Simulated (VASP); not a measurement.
Here is a VASP 6.6.1 calculation.

File INCAR:

```
  ALGO = Normal
  EDIFF = 1E-8
  ENCUT = 520
  ISIF = 2
  ISMEAR = -1
  LASPH = True
  LCHARG = False
  LEFG = True
  LMIXTAU = True
  LREAL = False
  LWAVE = False
  METAGGA = R2SCAN
  NELM = 100
  PREC = Accurate
  SIGMA = 0.02
```

Contents of KPOINTS:

```
k-points
0
Gamma
  7 7 7
```

POSCAR

```
SbW2
1.0
    0.0000000000      3.1330100000      3.1330100000
    3.1330100000      0.0000000000      3.1330100000
    3.1330100000      3.1330100000      0.0000000000
Sb W
1 2
Direct
    0.5000000000      0.5000000000      0.5000000000
    0.2500000000      0.2500000000      0.2500000000
    0.7500000000      0.7500000000      0.7500000000
```

Potentials or basis: VASP PAW PBE potentials, release 64 (Sb, W_sv).

Launch:

```console
$ cat potpaw_PBE.64/Sb/POTCAR potpaw_PBE.64/W_sv/POTCAR > POTCAR
$ mpirun -np 1 vasp_std > vasp.out
```

Q: Predict the pressure.

A: -2.7 GPa.

Electric field gradients, principal values (V/Å²):
| atom | Vxx | Vyy | Vzz |
| --- | --- | --- | --- |
| 1 Sb | 0.000 | 0.000 | 0.000 |
| 2 W | 0.000 | 0.000 | -0.001 |
| 3 W | 0.000 | 0.000 | -0.001 |

Caveat: the PAW data sets were made with another functional, which shifts forces and pressure a little. The run has no spin-orbit coupling, so splittings on Sb, W are missing.

Run time: the VASP run behind this (3 atoms in its input) needed 82 s of wall time on one MPI rank of Intel Xeon 6975P-C (Granite Rapids). The host was shared with other jobs.

Refining the calculation:

There is a warning in the output of the VASP run above:

```
Your highest band is occupied at some k-points! Unless you are
performing a calculation for an insulator or semiconductor, without
unoccupied bands, you have included TOO FEW BANDS!! Please increase
the parameter NBANDS in file INCAR to ensure that the highest band
is unoccupied at all k-points. It is always recommended to include
a few unoccupied bands to accelerate the convergence of
molecular-dynamics runs (even for insulators or semiconductors),
since the presence of unoccupied bands improves wavefunction
prediction and helps to suppress 'band-crossings'.
```

With 20 bands the highest one wasn't always empty. A run without an empty band can't tell whether further states should be occupied, and if they should, its results are off.

The run was repeated with this line in the INCAR, and nothing else changed:

```
NBANDS = 28
```

The warning no longer appears.

|  | first run | second run |
| --- | --- | --- |
| pressure (GPa) | -2.73 | -2.73 |

Here the values hardly move, which could only be known by checking.

Both runs used VASP 6.6.1, the later one in a build with local bug fixes. The second took 173 s on one core of an Intel Xeon 6975P-C, on a shared host.
